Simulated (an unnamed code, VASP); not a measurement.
# MgO2 in VASP and in the unnamed code

```xyz
3
Lattice="1.5840 0.9145 3.4569 -1.5840 0.9145 3.4569 0.0000 -1.8290 3.4569" Properties=species:S:1:pos:R:3 pbc="T T T"
Mg    0.0000    0.0000    0.0000
O     0.0000    0.0000    4.4509
O     0.0000    0.0000    5.9197
```

Alike in both runs: functional PBEsol; k mesh 12 × 12 × 12; occupations gaussian, width 0.02 eV; no spin polarisation.

The unnamed code relaxed the structure, and its values are those at the end. VASP's run is a single point on that final structure, the one shown.

|  | VASP | unnamed code |
| --- | --- | --- |
| version | VASP 6.6.1 | unnamed code |
| potentials or method | VASP PAW PBE potentials, release 64 (Mg_sv, O), cutoff 600 eV | scalar-relativistic, plane waves, PAW |
| valence electrons in the cell | 22 | 22 |

The unnamed code gave:

```
gap on the k mesh at the Fermi level (eV) : 2.49
least direct gap on the mesh (eV)         : 2.49
rms of the force components (eV/Å)        : 0.001
```

Problem. What did VASP give for the same quantities?

Solution. gap on the k mesh at the Fermi level (eV): 2.46; least direct gap on the mesh (eV): 2.46; rms of the force components (eV/Å): 0.084.

VASP's potentials were made for PBE, not for PBEsol, and the unnamed code warns of the same on its side.

Noted on VASP's run: the cutoff is short for stress, so the pressure is rough.

A closer look at the VASP input:

There is a fault in the input of the VASP run above. ENCUT = 600 eV leaves little margin over the default cutoff (ENMAX) of the Mg_sv potential. An incomplete basis shows most in the stress, where it acts as a false pressure (Pulay stress), and so also in a relaxed cell. The usual choice for stresses is about 1.3 times the largest ENMAX.

So the calculation was run again with this line in the INCAR, and nothing else changed:

```
ENCUT = 650
```

|  | first run | second run |
| --- | --- | --- |
| pressure (GPa) | 0.17 | -0.12 |
| gap on the k mesh (eV) | 2.46 | 2.46 |
| largest force on an atom (eV/Å) | 0.179 | 0.170 |

With the change the pressure falls by 0.29 GPa. As far as this setting goes, the second run's values are the better ones. The other settings and the input cell are as before, and weren't tested.

Both runs used VASP 6.6.1, the later one in a build with local bug fixes that don't change this comparison.

The programs were launched with these commands:

- VASP: `mpirun -np 1 vasp_std > vasp.out`
- unnamed code (one of its runs): `dft run input.yaml --threads 1 --pin off --max-ram 2048MiB --backend cpu --events-out ev --progress --plain --runs-dir out`
